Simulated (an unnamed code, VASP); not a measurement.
**Si4C: VASP beside the unnamed code**

```
Si C
1.0
     2.85695    0.00000    0.00000
    -1.42848    2.47420    0.00000
     0.00000    0.00000   17.91898
Si C
8 2
Direct
  0.33333 0.66667 0.81758
  0.33333 0.66667 0.05760
  0.33333 0.66667 0.44240
  0.33333 0.66667 0.68242
  0.66667 0.33333 0.94240
  0.66667 0.33333 0.18242
  0.66667 0.33333 0.31758
  0.66667 0.33333 0.55760
  0.33333 0.66667 0.25000
  0.66667 0.33333 0.75000
```

Alike in both runs: task relaxation of cell and atoms; functional PBE; k mesh 18 × 18 × 2; occupations gaussian, width 0.1 eV; no spin polarisation.

```csv
,VASP,unnamed code
version,VASP 6.6.1,unnamed code
potentials or method,"VASP PAW PBE potentials, release 64 (Si, C), cutoff 600 eV","scalar-relativistic, plane waves, PAW"
valence electrons in the cell,40,40
```

The unnamed code gave:

```
gap on the k mesh at the Fermi level, each at its own relaxed structure (eV) : none
relaxed volume (Å³/atom)                                                     : 12.65
relaxed cell length with the largest relative difference (Å)                 : 17.980
```

Task: Which values does VASP return?

Result: gap on the k mesh at the Fermi level, each at its own relaxed structure (eV): none; relaxed volume (Å³/atom): 12.65; relaxed cell length with the largest relative difference (Å): 17.976.

A gap of «none» marks a metal or a gap that the smearing closes.

Noted on VASP's run: too few bands were computed for a metal, which may touch its energy and stress.

Time and hardware:

- unnamed code: 51 s of wall time on 1 thread of an Intel Xeon Platinum 8488C (Sapphire Rapids), started by `dft run input.yaml --threads 1 --pin off --max-ram 2560MiB --backend cpu --events-out ev --progress --plain --runs-dir out`.

Each time is that of a single run on a shared host, so it is rough. The unnamed code's time covers its whole relaxation, of 5 steps. The unnamed code was a development build. These times show the scale of the cost.

Checking the settings:

The output of the VASP run above holds a warning:

```
Your highest band is occupied at some k-points! Unless you are
performing a calculation for an insulator or semiconductor, without
unoccupied bands, you have included TOO FEW BANDS!! Please increase
the parameter NBANDS in file INCAR to ensure that the highest band
is unoccupied at all k-points. It is always recommended to include
a few unoccupied bands to accelerate the convergence of
molecular-dynamics runs (even for insulators or semiconductors),
since the presence of unoccupied bands improves wavefunction
prediction and helps to suppress 'band-crossings'.
```

With 26 bands the highest one wasn't always empty. A run without an empty band can't tell whether further states should be occupied, and if they should, its results are off.

The run was repeated with this line in the INCAR, and nothing else changed:

```
NBANDS = 37
```

The warning no longer appears.

|  | first run | second run |
| --- | --- | --- |
| relaxed volume per atom (Å³) | 12.65 | 12.65 |
| relaxed length of the third cell vector (Å) | 17.976 | 17.977 |

Here the values hardly move, which could only be known by checking.

Both runs used VASP 6.6.1, the later one in a build with local bug fixes.
